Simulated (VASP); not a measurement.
Fe:

```
Fe
1.0
    -1.40250    1.40250    1.40250
     1.40250   -1.40250    1.40250
     1.40250    1.40250   -1.40250
Fe
1
Direct
  0.00000 0.00000 0.00000
```

- Program: VASP 6.6.1
- Task: relaxation of cell and atoms
- Functional: PBE
- Potentials or basis: VASP PAW PBE potentials, recommended
- Cutoff: 250 eV
- k mesh: 20 × 20 × 20
- Occupations: gaussian, width 0.1 eV
- Spin: collinear spin, ferromagnetic start
- Starting moments: [2.5] μB

At the start: pressure -6.8 GPa; volume 11.03 Å³/atom.

Question: How do energy, volume and symmetry change on relaxing?

Answer: After 6 steps the energy has fallen by 5.1 meV/atom and the volume is 10.80 Å³/atom (-2.1 %); space group Im-3m (No. 229).

The path:
| step | energy change (eV) | largest force (eV/Å) | pressure (GPa) | volume (Å³) |
| --- | --- | --- | --- | --- |
| 1 | 0.0000 | 0.0000 | -6.76 | 11.03 |
| 2 | 0.0194 | 0.0000 | 16.54 | 10.31 |
| 3 | -0.0051 | 0.0000 | -0.15 | 10.80 |
| 4 | -0.0051 | 0.0000 | 0.05 | 10.80 |
| 5 | -0.0051 | 0.0000 | -0.14 | 10.80 |
| 6 | -0.0051 | 0.0000 | 0.00 | 10.80 |

Final structure:
```cif
data_structure
_symmetry_space_group_name_H-M 'P 1'
_symmetry_Int_Tables_number 1
_cell_length_a 2.4118
_cell_length_b 2.4118
_cell_length_c 2.4118
_cell_angle_alpha 109.471
_cell_angle_beta 109.471
_cell_angle_gamma 109.471
_cell_volume 10.80
loop_
_atom_site_label
_atom_site_type_symbol
_atom_site_fract_x
_atom_site_fract_y
_atom_site_fract_z
_atom_site_occupancy
Fe1 Fe 0.00000 0.00000 0.00000 1
```

Run time: the PBE cell relaxation behind this took 58 s on one MPI rank of AMD EPYC 7R13 (Zen 3). The command was `mpirun -np 1 vasp_std > vasp.out`. The host was shared, so the time is rough.

A second look at the settings:

There is a fault in the input of the VASP run above. ENCUT = 250 eV lies below the default cutoff (ENMAX) of the Fe potential. An incomplete basis shows most in the stress, where it acts as a false pressure (Pulay stress), and so also in a relaxed cell. The usual choice for stresses is about 1.3 times the largest ENMAX.

The run was repeated with this line in the INCAR, all else as before:

```
ENCUT = 360
```

|  | first run | second run |
| --- | --- | --- |
| relaxed volume per atom (Å³) | 10.80 | 11.32 |
| relaxed length of the first cell vector (Å) | 2.412 | 2.450 |
| size of the cell's net moment (μB) | 2.09 | 2.19 |

With the change the relaxed volume per atom grows by 0.52 Å³ (4.8 %) and the net moment rises by 0.10 μB. As far as this setting goes, the second run's values are the better ones. The other settings and the input cell are as before, and weren't tested.

Both runs used VASP 6.6.1, the later one in a build with local bug fixes that don't change this comparison. The second took 46 s on one core of an Intel Xeon 6975P-C, on a shared host.
